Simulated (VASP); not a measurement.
# MgO (I4mm) in VASP: notebook

MgO is run at these levels: LDA; tasks: single point.

All numbers are computed with VASP 6.6.1; they aren't measurements. Logs are shortened: lines on timing, memory, paths and dates and some standing lists are left out, and cuts for length are marked.

**1. The cell of the first run**

Symmetry: I4mm, No. 107, tetragonal system. Conventional cell: a = 3.020 Å, b = 3.020 Å, c = 4.270 Å, α = 90.00°, β = 90.00°, γ = 90.00°. Mg (site symmetry 4mm) has 6 O at 2.05 to 2.22 Å within 2.7 Å. O (site symmetry 4mm) has 6 Mg at 2.05 to 2.22 Å within 2.7 Å.

**2. Single point, LDA (all O atoms moved +0.087 Å, as atom 2 along Cartesian [0 0 1])**

File INCAR:

```
PREC = Accurate
ENCUT = 520
EDIFF = 1E-7
ISMEAR = 0
SIGMA = 0.05
LREAL = False
LASPH = True
NELM = 80
ALGO = Normal
ISIF = 2
LWAVE = False
LCHARG = False
GGA = CA
NBANDS = 11
```

File KPOINTS:

```
regular mesh
0
Gamma
  10 10 10
```

File POSCAR:

```
MgO
1.0
    0.0000000000      2.1351500000      2.1351500000
    2.1351500000      0.0000000000      2.1351500000
    2.1351500000      2.1351500000      0.0000000000
Mg O
1 1
Direct
    0.0000000000      0.0000000000      0.0000000000
    0.5204903637      0.5204903637      0.4795096363
```

Potentials or basis: VASP PAW LDA potentials, release 64 (Mg, O).

The run is started by

```console
$ cat potpaw_LDA.64/Mg/POTCAR potpaw_LDA.64/O/POTCAR > POTCAR
$ mpirun -np 1 vasp_std > vasp.out
```

OUTCAR:

```text
PREC = Accurate
   ENCUT = 520
   EDIFF = 1E-7
   ISMEAR = 0
   LREAL = False
   LASPH = True
   NELM = 80
   ISIF = 2
   GGA = CA

 ion  position               nearest neighbor table
   1  0.000  0.000  0.000-   2 2.05   2 2.14   2 2.14   2 2.14   2 2.14   2 2.22
   2  0.520  0.520  0.480-   1 2.05   1 2.14   1 2.14   1 2.14   1 2.14   1 2.22

  LATTYP: Found a face centered cubic cell.
 ALAT       =     4.2703000000

  Lattice vectors:

 A1 = (   0.0000000000,   2.1351500000,   2.1351500000)
 A2 = (   2.1351500000,   0.0000000000,   2.1351500000)
 A3 = (   2.1351500000,   2.1351500000,   0.0000000000)

Analysis of symmetry for initial positions (statically):
=====================================================================
 Subroutine PRICEL returns:
 Original cell was already a primitive cell.

 Routine SETGRP: Setting up the symmetry group for a
 face centered cubic supercell.

 Subroutine GETGRP returns: Found  8 space group operations
 (whereof  8 operations were pure point group operations)
 out of a pool of 48 trial point group operations.

The static configuration has the point symmetry C_4v.

Analysis of symmetry for dynamics (positions and initial velocities):
=====================================================================
 Subroutine PRICEL returns:
 Original cell was already a primitive cell.

 Routine SETGRP: Setting up the symmetry group for a
 face centered cubic supercell.

 Subroutine GETGRP returns: Found  8 space group operations
 (whereof  8 operations were pure point group operations)
 out of a pool of 48 trial point group operations.

The dynamic configuration has the point symmetry C_4v.

 Subroutine INISYM returns: Found  8 space group operations
 (whereof  8 operations are pure point group operations),
 and found     1 'primitive' translations

----------------------------------------------------------------------------------------

                                     Primitive cell

  volume of cell :      19.4677

  direct lattice vectors                    reciprocal lattice vectors
     0.000000000  2.135150000  2.135150000    -0.234175585  0.234175585  0.234175585
     2.135150000  0.000000000  2.135150000     0.234175585 -0.234175585  0.234175585
     2.135150000  2.135150000  0.000000000     0.234175585  0.234175585 -0.234175585

  length of vectors
     3.019558088  3.019558088  3.019558088     0.405604011  0.405604011  0.405604011

  position of ions in fractional coordinates (direct lattice)
     0.000000000  0.000000000  0.000000000
     0.520490364  0.520490364  0.479509636

  ion indices of the primitive-cell ions
   primitive index   ion index
                 1           1
                 2           2

----------------------------------------------------------------------------------------

 KPOINTS: regular mesh

Automatic generation of k-mesh.
 Grid dimensions read from file:
 generate k-points for:   10   10   10

 Generating k-lattice:

  Cartesian coordinates                     Fractional coordinates (reciprocal lattice)
    -0.023417558  0.023417558  0.023417558     0.100000000  0.000000000  0.000000000
     0.023417558 -0.023417558  0.023417558     0.000000000  0.100000000  0.000000000
     0.023417558  0.023417558 -0.023417558     0.000000000  0.000000000  0.100000000

  Length of vectors
     0.040560401  0.040560401  0.040560401

  Shift w.r.t. Gamma in fractional coordinates (k-lattice)
     0.000000000  0.000000000  0.000000000

 Subroutine IBZKPT returns following result:
 ===========================================

 Found    102 irreducible k-points:

 Following reciprocal coordinates:
            Coordinates               Weight
  0.000000  0.000000  0.000000      1.000000
  0.100000  0.000000  0.000000      8.000000
  0.200000  0.000000  0.000000      8.000000
  0.300000  0.000000  0.000000      8.000000
  0.400000  0.000000  0.000000      8.000000
  0.500000  0.000000  0.000000      4.000000
[... 16 lines left out ...]
 -0.100000  0.100000  0.000000      4.000000
  0.000000 -0.100000  0.100000      8.000000
 [... further k-points ...]
   k-points           NKPTS =    102   k-points in BZ     NKDIM =    102   number of bands    NBANDS=     11
   number of dos      NEDOS =    301   number of ions     NIONS =      2
   total plane-waves  NPLWV =  13824
   dimension x,y,z NGX =    24 NGY =   24 NGZ =   24
   dimension x,y,z NGXF=    48 NGYF=   48 NGZF=   48
   ions per type =               1   1
   NGX,Y,Z   is equivalent  to a cutoff of  13.21, 13.21, 13.21 a.u.
   NGXF,Y,Z  is equivalent  to a cutoff of  26.43, 26.43, 26.43 a.u.
 SYSTEM =  unknown system
   PREC   = accura    normal or accurate (medium, high low for compatibility)
   ISTART =      0    job   : 0-new  1-cont  2-samecut
   ICHARG =      2    charge: 1-file 2-atom 10-const
   ISPIN  =      1    spin polarized calculation?
   LNONCOLLINEAR =      F non collinear calculations
   LSORBIT =      F    spin-orbit coupling
   LASPH  =      T    aspherical Exc in radial PAW
   ENCUT  =  520.0 eV  38.22 Ry    6.18 a.u.   5.61  5.61  5.61*2*pi/ulx,y,z
   NELM   =     80;   NELMIN=  2; NELMDL= -5     # of ELM steps
   EDIFF  = 0.1E-06   stopping-criterion for ELM
   LREAL  =      F    real-space projection
   EDIFFG = 0.1E-05   stopping-criterion for IOM
   NSW    =      0    number of steps for IOM
   IBRION =     -1    ionic relax: 0-MD 1-quasi-New 2-CG
   NFREE  =      0    steps in history (QN), initial steepest desc. (CG)
   ISIF   =      2    stress and relaxation
   ISYM   =      2    0-nonsym 1-usesym 2-fastsym
   POTIM  = 0.5000    time-step for ionic-motion
   TEBEG  =    0.0;   TEEND  =   0.0 temperature during run
   PSTRESS=    0.0 pullay stress
   NELECT =       8.0000    total number of electrons
   NUPDOWN=      -1.0000    fix difference up-down
   EMIN   =  10.00;   EMAX   =-10.00  energy-range for DOS
   EFERMI =   0.00;   METHOD = LEGACY
   ISMEAR =     0;   SIGMA  =   0.05  broadening in eV -4-tet -1-fermi 0-gaus
   EFERMI_NEDOS =   21; number of points for ismear=-14 and -15
   IALGO  =     38    algorithm
   IMIX   =      4    mixing-type and parameters
     AMIX     =   0.40;   BMIX     =  1.00
     AMIX_MAG =   1.60;   BMIX_MAG =  1.00
  volume/ion in A,a.u.               =       9.73        65.69
  Fermi-wavevector in a.u.,A,eV,Ry     =   1.217119  2.300022 20.155386  1.481379
  Thomas-Fermi vector in A             =   2.352450
   LORBIT       =      0    0 simple, 1 ext, 2 COOP (PROOUT), +10 PAW based schemes
   GGA     = CA    functional components
   LHFCALC =     F    Hartree Fock is set to
   AEXX    =    0.0000 exact exchange contribution
   IVDW    =     0    specifies the selected vdW correction
   LEPSILON=     F    determine dielectric tensor
   LRPA    =     F    only Hartree local field effects (RPA)
 non-spin polarized calculation
 Gauss-broadening in eV      SIGMA  =   0.05
  energy-cutoff  :      520.00
  volume of cell :       19.47
 maximum number of plane-waves:       544
   NGX = 11   NGY = 11   NGZ = 11

 number of electron       8.0000002 magnetization

 Free energy of the ion-electron system (eV)
  ---------------------------------------------------
  ext. energy  EPLUGINS =         0.00000000
  ---------------------------------------------------
  free energy    TOTEN  =       -13.35781518 eV

  energy without entropy =      -13.35781518  energy(sigma->0) =      -13.35781518

 E-fermi :   2.8572     XC(G=0): -11.3918

 val. band max:        2.5684789157   @ k =   0.0000   0.0000   0.0000
 cond. band min:       6.8323753254   @ k =   0.0000   0.0000   0.0000
 fundamental gap:      4.2638964096
 Fermi energy:         2.8571521393

 k-point     1 :       0.0000    0.0000    0.0000
  band No.  band energies     occupation
      1     -14.2204      2.00000
      2       2.5576      2.00000
      3       2.5685      2.00000
      4       2.5685      2.00000
      5       6.8324      0.00000
      6      17.8882      0.00000
      7      17.9029      0.00000
      8      17.9029      0.00000
      9      21.7767      0.00000
     10      23.3917      0.00000
     11      23.4052      0.00000

 k-point     2 :       0.1000    0.0000    0.0000
  band No.  band energies     occupation
      1     -14.1180      2.00000
      2       1.9109      2.00000
      3       2.5007      2.00000
      4       2.5051      2.00000
      5       7.4617      0.00000
      6      16.6670      0.00000
      7      18.1181      0.00000
      8      18.1232      0.00000
      9      22.5693      0.00000
     10      22.5910      0.00000
     11      23.3278      0.00000

 k-point     3 :       0.2000    0.0000    0.0000
  band No.  band energies     occupation
      1     -13.8361      2.00000
      2       0.6167      2.00000
      3       2.3399      2.00000
      4       2.3443      2.00000
      5       8.6437      0.00000
      6      15.1510      0.00000
      7      18.5253      0.00000
      8      18.5345      0.00000
      9      21.8712      0.00000
     10      21.9070      0.00000
     11      23.8620      0.00000

 k-point     4 :       0.3000    0.0000    0.0000
  band No.  band energies     occupation
      1     -13.4557      2.00000
      2      -0.6656      2.00000
      3       2.1506      2.00000
      4       2.1550      2.00000
      5       9.5893      0.00000
      6      14.3915      0.00000
      7      18.5426      0.00000
      8      18.5447      0.00000
      9      22.3483      0.00000
     10      22.3670      0.00000
     11      23.2439      0.00000
[... 239 lines left out ...]
 k-point    22 :       0.0000   -0.2000    0.1000
  band No.  band energies     occupation
      1     -13.6429      2.00000
      2       0.0977      2.00000
      3       1.9281      2.00000
      4       2.3047      2.00000
      5       9.3778      0.00000
      6      14.5726      0.00000
      7      17.9587      0.00000
      8      19.1070      0.00000
      9      20.6711      0.00000
     10      22.7588      0.00000
     11      24.8423      0.00000

 k-point    23 :      -0.1000    0.1000    0.0000
  band No.  band energies     occupation
      1     -13.9564      2.00000
      2       1.2025      2.00000
      3       2.2431      2.00000
      4       2.4610      2.00000
      5       8.2542      0.00000
      6      15.6106      0.00000
      7      18.1927      0.00000
      8      18.5433      0.00000
      9      21.1883      0.00000
     10      22.6832      0.00000
     11      24.6861      0.00000

 k-point    24 :       0.0000   -0.1000    0.1000
  band No.  band energies     occupation
      1     -13.9563      2.00000
      2       1.2045      2.00000
      3       2.2455      2.00000
      4       2.4573      2.00000
      5       8.2484      0.00000
      6      15.6186      0.00000
      7      18.1827      0.00000
      8      18.5508      0.00000
      9      21.2322      0.00000
     10      22.6778      0.00000
     11      24.6247      0.00000

 [... further k-points ...]
[... 5 lines left out ...]
  --------------------------------------------------------------------------------------
  -------------------------------------------------------------------------------------
  Total       -1.6233072     -1.6233072     -1.3478670      0.0000000      0.0000000      0.0000000
  in kB     -133.5968196   -133.5968196   -110.9283284      0.0000000      0.0000000      0.0000000
  external PRESSURE =    -126.0406558 kB  Pullay stress =       0.0000000 kB

 VOLUME and BASIS-vectors are now :
 -----------------------------------------------------------------------------
  energy-cutoff  :      520.00
  volume of cell :       19.47
      direct lattice vectors                 reciprocal lattice vectors
     0.000000000  2.135150000  2.135150000    -0.234175585  0.234175585  0.234175585
     2.135150000  0.000000000  2.135150000     0.234175585 -0.234175585  0.234175585
     2.135150000  2.135150000  0.000000000     0.234175585  0.234175585 -0.234175585

 POSITION                                       TOTAL-FORCE (eV/Angst)
 -----------------------------------------------------------------------------------
      0.00000      0.00000      0.00000         0.000000      0.000000      0.378253
      2.13515      2.13515      2.22265         0.000000      0.000000     -0.378253
 -----------------------------------------------------------------------------------
    total drift:                                0.000000      0.000000     -0.000238

  FREE ENERGIE OF THE ION-ELECTRON SYSTEM (eV)
  ---------------------------------------------------
  free  energy   TOTEN  =       -13.3578151824 eV

  energy  without entropy=      -13.3578151824  energy(sigma->0) =      -13.35781518
```

Wall time 32 s (1 thread of AMD EPYC 7R43 (Zen 3), shared host); peak memory 0.1 GiB.

What came out:

```
Free energy            : -13.3578 eV
Pressure               : -12.6 GPa
Largest force          : 0.378 eV/Å
Band gap on the k mesh : 4.26 eV, direct
```

Forces on the atoms (eV/Å):
```
Mg   0.000  0.000  0.378
O    0.000  0.000 -0.378
```

Stress tensor (GPa, compression positive):
```
-13.36   0.00   0.00
  0.00 -13.36   0.00
  0.00   0.00 -11.09
```

Caveat: the cell differs from its parent crystal (all O atoms moved +0.087 Å, as atom 2 along Cartesian [0 0 1]).

[end of part 1 of 2]
